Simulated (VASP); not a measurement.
# MgSnO2 (P4/mmm) in VASP: notebook

The runs below take MgSnO2 through single point, with PBE.

Everything below comes from runs of VASP 6.6.1. Logs are shortened: lines on timing, memory, paths and dates and some standing lists are left out, and cuts for length are marked.

### Step 1. The cell of the first run

It takes space group P4/mmm (No. 123, tetragonal). The conventional cell has a = 4.290 Å, b = 4.290 Å, c = 2.991 Å, α = 90.00°, β = 90.00°, γ = 90.00°. Within 3.4 Å of Mg (site symmetry 4/mmm) lie 8 O at 2.62 Å and 2 Mg at 2.99 Å and 8 Sn at 3.38 Å. Sn (site symmetry 4/mmm) has 4 O at 2.15 Å within 2.8 Å. O (site symmetry mmm) has 2 Sn at 2.15 Å and 4 Mg at 2.62 Å within 2.8 Å.

### Step 2. Single point, PBE

INCAR

```
SYSTEM = MgSnO2
ALGO = Normal
EDIFF = 1E-6
ENCUT = 600
GGA = PE
GGA_COMPAT = .False.
ISIF = 2
ISMEAR = 0
LASPH = .True.
LCHARG = .False.
LREAL = .False.
LWAVE = .False.
NBANDS = 26
NELM = 120
PREC = Accurate
SIGMA = 0.1
```

KPOINTS

```
k-points
0
Gamma
  4 4 6
  0 0 0
```

POSCAR

```
MgSnO2
1.0
    4.2903163754      0.0000000000      0.0000000000
    0.0000000000      4.2903163754      0.0000000000
    0.0000000000      0.0000000000      2.9913172033
Mg Sn O
1 1 2
Direct
    0.5000000000      0.5000000000      0.5000000000
    0.0000000000      0.0000000000      0.0000000000
    0.5000000000      0.0000000000      0.0000000000
    0.0000000000      0.5000000000      0.0000000000
```

Potentials or basis: VASP PAW PBE potentials, release 64 (Mg_sv, Sn_d, O).

Launch:

```
cat potpaw_PBE.64/Mg_sv/POTCAR potpaw_PBE.64/Sn_d/POTCAR potpaw_PBE.64/O/POTCAR > POTCAR
mpirun -np 1 vasp_std > vasp.out
```

OUTCAR:

```text
SYSTEM = MgSnO2
   EDIFF = 1E-6
   ENCUT = 600
   GGA = PE
   ISIF = 2
   ISMEAR = 0
   LASPH = .True.
   LREAL = .False.
   NELM = 120
   PREC = Accurate

 ion  position               nearest neighbor table
   1  0.500  0.500  0.500-
   2  0.000  0.000  0.000-   3 2.15   4 2.15   4 2.15   3 2.15
   3  0.500  0.000  0.000-   2 2.15   2 2.15
   4  0.000  0.500  0.000-   2 2.15   2 2.15

  LATTYP: Found a simple tetragonal cell.
 ALAT       =     4.2903163754
 C/A-ratio  =     0.6972253190

  Lattice vectors:

 A1 = (   4.2903163754,   0.0000000000,   0.0000000000)
 A2 = (   0.0000000000,   4.2903163754,   0.0000000000)
 A3 = (   0.0000000000,   0.0000000000,   2.9913172033)

Analysis of symmetry for initial positions (statically):
=====================================================================
 Subroutine PRICEL returns:
 Original cell was already a primitive cell.

 Routine SETGRP: Setting up the symmetry group for a
 simple tetragonal supercell.

 Subroutine GETGRP returns: Found 16 space group operations
 (whereof 16 operations were pure point group operations)
 out of a pool of 16 trial point group operations.

The static configuration has the point symmetry D_4h.

Analysis of symmetry for dynamics (positions and initial velocities):
=====================================================================
 Subroutine PRICEL returns:
 Original cell was already a primitive cell.

 Routine SETGRP: Setting up the symmetry group for a
 simple tetragonal supercell.

 Subroutine GETGRP returns: Found 16 space group operations
 (whereof 16 operations were pure point group operations)
 out of a pool of 16 trial point group operations.

The dynamic configuration has the point symmetry D_4h.

 Subroutine INISYM returns: Found 16 space group operations
 (whereof 16 operations are pure point group operations),
 and found     1 'primitive' translations

----------------------------------------------------------------------------------------

                                     Primitive cell

  volume of cell :      55.0606

  direct lattice vectors                    reciprocal lattice vectors
     4.290316375  0.000000000  0.000000000     0.233083044  0.000000000  0.000000000
     0.000000000  4.290316375  0.000000000     0.000000000  0.233083044  0.000000000
     0.000000000  0.000000000  2.991317203     0.000000000  0.000000000  0.334300889

  length of vectors
     4.290316375  4.290316375  2.991317203     0.233083044  0.233083044  0.334300889

  position of ions in fractional coordinates (direct lattice)
     0.500000000  0.500000000  0.500000000
     0.000000000  0.000000000  0.000000000
     0.500000000  0.000000000  0.000000000
     0.000000000  0.500000000  0.000000000

  ion indices of the primitive-cell ions
   primitive index   ion index
                 1           1
                 2           2
                 3           3
                 4           4

----------------------------------------------------------------------------------------

 KPOINTS: k-points

Automatic generation of k-mesh.
 Grid dimensions read from file:
 generate k-points for:    4    4    6

 Generating k-lattice:

  Cartesian coordinates                     Fractional coordinates (reciprocal lattice)
     0.058270761  0.000000000  0.000000000     0.250000000  0.000000000  0.000000000
     0.000000000  0.058270761  0.000000000     0.000000000  0.250000000  0.000000000
     0.000000000  0.000000000  0.055716815     0.000000000  0.000000000  0.166666667

  Length of vectors
     0.058270761  0.058270761  0.055716815

  Shift w.r.t. Gamma in fractional coordinates (k-lattice)
     0.000000000  0.000000000  0.000000000

 Subroutine IBZKPT returns following result:
 ===========================================

 Found     24 irreducible k-points:

 Following reciprocal coordinates:
            Coordinates               Weight
  0.000000  0.000000  0.000000      1.000000
  0.250000  0.000000  0.000000      4.000000
  0.500000  0.000000  0.000000      2.000000
  0.250000  0.250000  0.000000      4.000000
  0.500000  0.250000  0.000000      4.000000
  0.500000  0.500000  0.000000      1.000000
[... 16 lines left out ...]
  0.500000  0.250000  0.500000      4.000000
  0.500000  0.500000  0.500000      1.000000
   k-points           NKPTS =     24   k-points in BZ     NKDIM =     24   number of bands    NBANDS=     26
   number of dos      NEDOS =    301   number of ions     NIONS =      4
   total plane-waves  NPLWV =  31104
   dimension x,y,z NGX =    36 NGY =   36 NGZ =   24
   dimension x,y,z NGXF=    72 NGYF=   72 NGZF=   48
   ions per type =               1   1   2
   NGX,Y,Z   is equivalent  to a cutoff of  13.95, 13.95, 13.34 a.u.
   NGXF,Y,Z  is equivalent  to a cutoff of  27.90, 27.90, 26.68 a.u.
 SYSTEM =  MgSnO2
   PREC   = accura    normal or accurate (medium, high low for compatibility)
   ISTART =      0    job   : 0-new  1-cont  2-samecut
   ICHARG =      2    charge: 1-file 2-atom 10-const
   ISPIN  =      1    spin polarized calculation?
   LNONCOLLINEAR =      F non collinear calculations
   LSORBIT =      F    spin-orbit coupling
   LASPH  =      T    aspherical Exc in radial PAW
   ENCUT  =  600.0 eV  44.10 Ry    6.64 a.u.   8.57  8.57  5.97*2*pi/ulx,y,z
   NELM   =    120;   NELMIN=  2; NELMDL= -5     # of ELM steps
   EDIFF  = 0.1E-05   stopping-criterion for ELM
   LREAL  =      F    real-space projection
   EDIFFG = 0.1E-04   stopping-criterion for IOM
   NSW    =      0    number of steps for IOM
   IBRION =     -1    ionic relax: 0-MD 1-quasi-New 2-CG
   NFREE  =      0    steps in history (QN), initial steepest desc. (CG)
   ISIF   =      2    stress and relaxation
   ISYM   =      2    0-nonsym 1-usesym 2-fastsym
   POTIM  = 0.5000    time-step for ionic-motion
   TEBEG  =    0.0;   TEEND  =   0.0 temperature during run
   PSTRESS=    0.0 pullay stress
   NELECT =      36.0000    total number of electrons
   NUPDOWN=      -1.0000    fix difference up-down
   EMIN   =  10.00;   EMAX   =-10.00  energy-range for DOS
   EFERMI =   0.00;   METHOD = LEGACY
   ISMEAR =     0;   SIGMA  =   0.10  broadening in eV -4-tet -1-fermi 0-gaus
   EFERMI_NEDOS =   21; number of points for ismear=-14 and -15
   IALGO  =     38    algorithm
   IMIX   =      4    mixing-type and parameters
     AMIX     =   0.40;   BMIX     =  1.00
     AMIX_MAG =   1.60;   BMIX_MAG =  1.00
  volume/ion in A,a.u.               =      13.77        92.89
  Fermi-wavevector in a.u.,A,eV,Ry     =   1.420895  2.685102 27.469379  2.018942
  Thomas-Fermi vector in A             =   2.541762
   LORBIT       =      0    0 simple, 1 ext, 2 COOP (PROOUT), +10 PAW based schemes
   GGA     = PE    functional components
   LHFCALC =     F    Hartree Fock is set to
   AEXX    =    0.0000 exact exchange contribution
   IVDW    =     0    specifies the selected vdW correction
   LEPSILON=     F    determine dielectric tensor
   LRPA    =     F    only Hartree local field effects (RPA)
 non-spin polarized calculation
 Gauss-broadening in eV      SIGMA  =   0.10
  energy-cutoff  :      600.00
  volume of cell :       55.06
 maximum number of plane-waves:      1856
 NGX is ok and might be reduce to    36
   NGX = 17   NGY = 17   NGZ = 11

 number of electron      36.0000016 magnetization

 Free energy of the ion-electron system (eV)
  ---------------------------------------------------
  ext. energy  EPLUGINS =         0.00000000
  ---------------------------------------------------
  free energy    TOTEN  =       -20.15362771 eV

  energy without entropy =      -20.15204409  energy(sigma->0) =      -20.15283590

 E-fermi :   7.0188     XC(G=0): -10.6892

 val. band max:        6.9480509444   @ k =   0.0000   0.0000   0.1667
 cond. band min:       7.1185234280   @ k =   0.2500   0.0000   0.5000
 fundamental gap:      0.1704724835
 Fermi energy:         7.0188096938

 k-point     1 :       0.0000    0.0000    0.0000
  band No.  band energies     occupation
      1     -70.9103      2.00000
      2     -37.6846      2.00000
      3     -37.6573      2.00000
      4     -37.6573      2.00000
      5     -15.1238      2.00000
      6     -14.8480      2.00000
[... 18 lines left out ...]
     25      16.7323      0.00000
     26      17.9669      0.00000

 k-point     2 :       0.2500    0.0000    0.0000
  band No.  band energies     occupation
      1     -70.9103      2.00000
      2     -37.6845      2.00000
      3     -37.6575      2.00000
      4     -37.6573      2.00000
      5     -15.0448      2.00000
      6     -14.7575      2.00000
[... 18 lines left out ...]
     25      16.9632      0.00000
     26      18.1855      0.00000

 k-point     3 :       0.5000    0.0000    0.0000
  band No.  band energies     occupation
      1     -70.9102      2.00000
      2     -37.6845      2.00000
      3     -37.6576      2.00000
      4     -37.6572      2.00000
      5     -15.0029      2.00000
      6     -14.6101      2.00000
[... 18 lines left out ...]
     25      17.2987      0.00000
     26      19.3218      0.00000

 k-point     4 :       0.2500    0.2500    0.0000
  band No.  band energies     occupation
      1     -70.9103      2.00000
      2     -37.6845      2.00000
      3     -37.6575      2.00000
      4     -37.6575      2.00000
      5     -14.9019      2.00000
      6     -14.7260      2.00000
[... 18 lines left out ...]
     25      16.8345      0.00000
     26      18.7527      0.00000
[... 496 lines left out ...]
      1     -70.9080      2.00000
      2     -37.7164      2.00000
      3     -37.6544      2.00000
      4     -37.6543      2.00000
      5     -14.8502      2.00000
      6     -14.4555      2.00000
[... 18 lines left out ...]
     25      15.6798      0.00000
     26      16.0950      0.00000

 k-point    23 :       0.5000    0.2500    0.5000
  band No.  band energies     occupation
      1     -70.9080      2.00000
      2     -37.7164      2.00000
      3     -37.6546      2.00000
      4     -37.6544      2.00000
      5     -14.7494      2.00000
      6     -14.4628      2.00000
[... 18 lines left out ...]
     25      14.4506      0.00000
     26      17.7978      0.00000

 k-point    24 :       0.5000    0.5000    0.5000
  band No.  band energies     occupation
      1     -70.9079      2.00000
      2     -37.7163      2.00000
      3     -37.6546      2.00000
      4     -37.6546      2.00000
      5     -14.5819      2.00000
      6     -14.4623      2.00000
[... 18 lines left out ...]
     25      13.8983      0.00000
     26      19.0054      0.00000

------------------------ aborting loop because EDIFF is reached ----------------------------------------

  FORCE on cell =-STRESS in cart. coord.  units (eV):
  Direction    XX          YY          ZZ          XY          YZ          ZX
  --------------------------------------------------------------------------------------
  -------------------------------------------------------------------------------------
  Total        0.0341498      0.0341498     -0.0513070      0.0000000      0.0000000      0.0000000
  in kB        0.9937067      0.9937067     -1.4929532      0.0000000      0.0000000      0.0000000
  external PRESSURE =       0.1648201 kB  Pullay stress =       0.0000000 kB

 VOLUME and BASIS-vectors are now :
 -----------------------------------------------------------------------------
  energy-cutoff  :      600.00
  volume of cell :       55.06
      direct lattice vectors                 reciprocal lattice vectors
     4.290316375  0.000000000  0.000000000     0.233083044  0.000000000  0.000000000
     0.000000000  4.290316375  0.000000000     0.000000000  0.233083044  0.000000000
     0.000000000  0.000000000  2.991317203     0.000000000  0.000000000  0.334300889

 POSITION                                       TOTAL-FORCE (eV/Angst)
 -----------------------------------------------------------------------------------
      2.14516      2.14516      1.49566         0.000000      0.000000      0.000000
      0.00000      0.00000      0.00000         0.000000      0.000000      0.000000
      2.14516      0.00000      0.00000         0.000000      0.000000      0.000000
      0.00000      2.14516      0.00000         0.000000      0.000000      0.000000
 -----------------------------------------------------------------------------------
    total drift:                                0.000000      0.000000     -0.000000

  FREE ENERGIE OF THE ION-ELECTRON SYSTEM (eV)
  ---------------------------------------------------
  free  energy   TOTEN  =       -20.1536277073 eV

  energy  without entropy=      -20.1520440886  energy(sigma->0) =      -20.15283590
```

It took 26 s on 1 thread of Intel Xeon Platinum 8488C (Sapphire Rapids), shared host; peak memory 0.2 GiB.

What came out:

```
Free energy            : -20.1536 eV
Pressure               : 0.0 GPa
Band gap on the k mesh : zero (bands 18 and 19 overlap by 1.66 eV)
```

Stress tensor (GPa, compression positive):
```
 0.10  0.00  0.00
 0.00  0.10  0.00
 0.00  0.00 -0.15
```

Caveat: the k points lie up to 0.37 Å⁻¹ apart, too coarse for converged energies and pressures of a metal; the cutoff is under 1.25 times the usual one of these potentials, so pressure, stress and relaxed cells hold a basis-set (Pulay) error; spin-orbit coupling is left out, which moves the levels of the heavy elements.

### Step 3. Single point, PBE

Changes to INCAR since step 2:

```diff
@@ -3,3 +3,3 @@
 EDIFF = 1E-6
-ENCUT = 600
+ENCUT = 750
 GGA = PE
```

KPOINTS is that of step 2.

POSCAR is that of step 2.

Potentials or basis: VASP PAW PBE potentials, release 64 (Mg_sv, Sn_d, O).

Launch:

```
cat potpaw_PBE.64/Mg_sv/POTCAR potpaw_PBE.64/Sn_d/POTCAR potpaw_PBE.64/O/POTCAR > POTCAR
mpirun -np 1 vasp_std > vasp.out
```

It took 39 s on 1 thread of Intel Xeon Platinum 8375C at 2.90GHz (Ice Lake), shared host; peak memory 0.23 GiB.

It converged, with:

| Quantity | Value |
| --- | --- |
| Free energy | -20.1432 eV |
| Pressure | -0.1 GPa |
| Band gap on the k mesh | zero (bands 18 and 19 overlap by 1.67 eV) |

Stress tensor (GPa, compression positive):
```
 0.00  0.00  0.00
 0.00  0.00  0.00
 0.00  0.00 -0.27
```

Levels at points of the mesh, in eV from the Fermi level:
```csv
k point,band 15,band 16,band 17,band 18,band 19,band 20,band 21,band 22
"(0.00, 0.00, 0.00)",-4.01,-4.01,-3.19,-2.45,-0.72,5.68,5.68,7.46
"(0.50, 0.00, 0.00)",-4.70,-2.83,-2.64,-0.64,1.15,4.38,5.32,5.54
"(0.50, 0.50, 0.00)",-3.14,-2.63,-2.63,0.95,1.23,1.23,3.27,8.02
"(0.00, 0.00, 0.50)",-4.37,-3.66,-3.66,-1.71,0.26,2.37,4.46,4.46
"(0.50, 0.00, 0.50)",-5.26,-4.79,-4.12,-0.89,2.13,3.07,4.04,5.89
"(0.50, 0.50, 0.50)",-5.01,-3.11,-2.85,-2.84,1.54,4.29,5.39,5.39
```

Caveat: the k points lie up to 0.37 Å⁻¹ apart, too coarse for converged energies and pressures of a metal; spin-orbit coupling is left out, which moves the levels of the heavy elements.

The «fundamental gap» in VASP's log is the distance between the sampled levels on either side of the Fermi energy, which even a metal has on a finite mesh.

A second look at the settings:

A setting needs another look in one of the VASP runs behind these results (MgSnO2, PBE, 4×4×6 mesh, Mg_sv Sn_d). ENCUT = 600 eV leaves little margin over the default cutoff (ENMAX) of the Mg_sv potential. An incomplete basis shows most in the stress, where it acts as a false pressure (Pulay stress), and so also in a relaxed cell. The usual choice for stresses is about 1.3 times the largest ENMAX.

So the calculation was run again with this line in the INCAR, and nothing else changed:

```
ENCUT = 650
```

|  | first run | second run |
| --- | --- | --- |
| pressure (GPa) | 0.02 | -0.12 |

Here the changes are small in absolute terms, which could only be known by checking.

Both runs used VASP 6.6.1, the later one in a build with local bug fixes that don't change this comparison. The second took 20 s on one core of an Intel Xeon 6975P-C, on a shared host.
